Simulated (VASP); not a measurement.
Write the native input for VASP 6.6.1 that does the following.

* Task: G0W0 quasiparticle levels
* Functional: PBE
* Potentials or basis: VASP PAW PBE potentials, release 64 (Pb_d_GW, Te_GW)
* Cutoff: 500 eV
* k mesh: 2 × 2 × 2
* Occupations: gaussian, width 0.01 eV
* Spin: no spin polarisation
* Dipole correction: no
* GW scheme: G0W0
* GW iterations: 1
* Cutoff of the response function: 100
* Frequency points: 48
* Empty bands: 30
* Further INCAR settings: ALGO = EVGW0; EDIFF = 1e-08; NBANDS = 41

TePb:

```xyz
2
Lattice="0.0000 3.2678 3.2678 3.2678 0.0000 3.2678 3.2678 3.2678 0.0000" Properties=species:S:1:pos:R:3 pbc="T T T"
Pb    0.0000    0.0000    0.0000
Te    3.2678    3.2678    3.2678
```

These files were run (other wordings do the same):

POSCAR

```
TePb
1.0
    0.0000000000      3.2678368520      3.2678368520
    3.2678368520      0.0000000000      3.2678368520
    3.2678368520      3.2678368520      0.0000000000
Pb Te
1 1
Direct
    0.0000000000      0.0000000000      0.0000000000
    0.5000000000      0.5000000000      0.5000000000
```

INCAR.step1

```
SYSTEM = TePb
ALGO     = Normal         ! electronic algorithm
EDIFF    = 1E-8           ! SCF threshold, eV
ENCUT    = 500            ! plane-wave cutoff, eV
GGA      = PE             ! functional
ISMEAR   = 0              ! smearing method
LASPH    = .TRUE.         ! aspherical terms in the spheres
LCHARG   = .FALSE.        ! write CHGCAR
LREAL    = .FALSE.        ! projectors in reciprocal space
LWAVE    = .TRUE.         ! write WAVECAR
NELM     = 80             ! most SCF steps
PREC     = Accurate       ! precision mode
SIGMA    = 0.01           ! smearing width, eV
```

INCAR.step2

```
SYSTEM = TePb
ALGO     = Exact          ! electronic algorithm
EDIFF    = 1E-8           ! SCF threshold, eV
ENCUT    = 500            ! plane-wave cutoff, eV
GGA      = PE             ! functional
ISMEAR   = 0              ! smearing method
ISTART   = 1            
LASPH    = .TRUE.         ! aspherical terms in the spheres
LCHARG   = .FALSE.        ! write CHGCAR
LOPTICS  = .TRUE.         ! frequency-dependent dielectric function
LREAL    = .FALSE.        ! projectors in reciprocal space
LWAVE    = .TRUE.         ! write WAVECAR
NBANDS   = 41             ! bands
NELM     = 1              ! most SCF steps
PREC     = Accurate       ! precision mode
SIGMA    = 0.01           ! smearing width, eV
```

INCAR.step3

```
SYSTEM = TePb
ALGO     = EVGW0          ! electronic algorithm
EDIFF    = 1E-8           ! SCF threshold, eV
ENCUT    = 500            ! plane-wave cutoff, eV
ENCUTGW  = 100.0          ! cutoff of the response function
GGA      = PE             ! functional
ISMEAR   = 0              ! smearing method
ISTART   = 1            
LASPH    = .TRUE.         ! aspherical terms in the spheres
LCHARG   = .FALSE.        ! write CHGCAR
LREAL    = .FALSE.        ! projectors in reciprocal space
LWAVE    = .FALSE.        ! write WAVECAR
NBANDS   = 41             ! bands
NBANDSGW = 19           
NELMGW   = 1            
NOMEGA   = 48             ! frequency points
PREC     = Accurate       ! precision mode
PRECFOCK = Fast         
SIGMA    = 0.01           ! smearing width, eV
```

KPOINTS

```
k-points
0
G
  2 2 2
  0 0 0
```

Potentials or basis: VASP PAW PBE potentials, release 64 (Pb_d_GW, Te_GW).

The run is started by

```bash
$ cat potpaw_PBE.64/Pb_d_GW/POTCAR potpaw_PBE.64/Te_GW/POTCAR > POTCAR
$ cp INCAR.step1 INCAR
$ mpirun -np 1 vasp_std > vasp.out
$ cp INCAR.step2 INCAR
$ mpirun -np 1 vasp_std > vasp.out
$ cp INCAR.step3 INCAR
$ mpirun -np 1 vasp_std > vasp.out
```

Results of the run:

```json
{"Quasiparticle gap": "1.24 eV", "Least direct quasiparticle gap": "1.24 eV", "Band gap of the starting levels on the mesh": "0.65 eV", "Least direct gap of the starting levels on the mesh": "0.65 eV"}
```

Caveat: the k points lie up to 0.83 Å⁻¹ apart; screening cutoff and mesh are small and nothing is extrapolated, so the quasiparticle values aren't converged; spin-orbit coupling is left out, which moves the levels of the heavy elements.

It took 43 s on 1 thread of Intel(R) Xeon(R) 6975P-C (Granite Rapids), on a shared host, peak memory 0.6 GiB.

A closer look at the VASP input:

The output of the VASP run above holds a warning:

```
Automatic setting of frequency mesh for GW failed. Frequency mesh
properly not suitable for determining QP energies. Consider
increasing number of kpoints.
```

The frequency grid, with NOMEGA = 48 and OMEGAMAX left to VASP, is too coarse for a Kohn–Sham gap of 0.65 eV. The warning speaks of k-points, but it appears when OMEGAMAX/NOMEGA is more than about half the Kohn–Sham gap, and a denser frequency grid ends it on the same k mesh.

The run was repeated with these lines in the INCAR, all else as before:

```
NOMEGA = 112
OMEGAMAX = 30
```

The warning no longer appears. A third run, with NOMEGA = 208, tests whether that is enough.

|  | first run | second run | third run |
| --- | --- | --- | --- |
| quasiparticle gap (eV) | 1.24 | 0.90 | 0.90 |

The coarse grid made the gap 0.34 eV too wide. Refining further doesn't move it, so about 0.90 eV is the value to keep from these settings. The k mesh, the bands and the response cutoff are unchanged, so this says nothing about their convergence.

All runs used VASP 6.6.1, the later ones in a build with local bug fixes that don't change this comparison. The second took 64 s on one core of an Intel Xeon Platinum 8259CL, on a shared host.
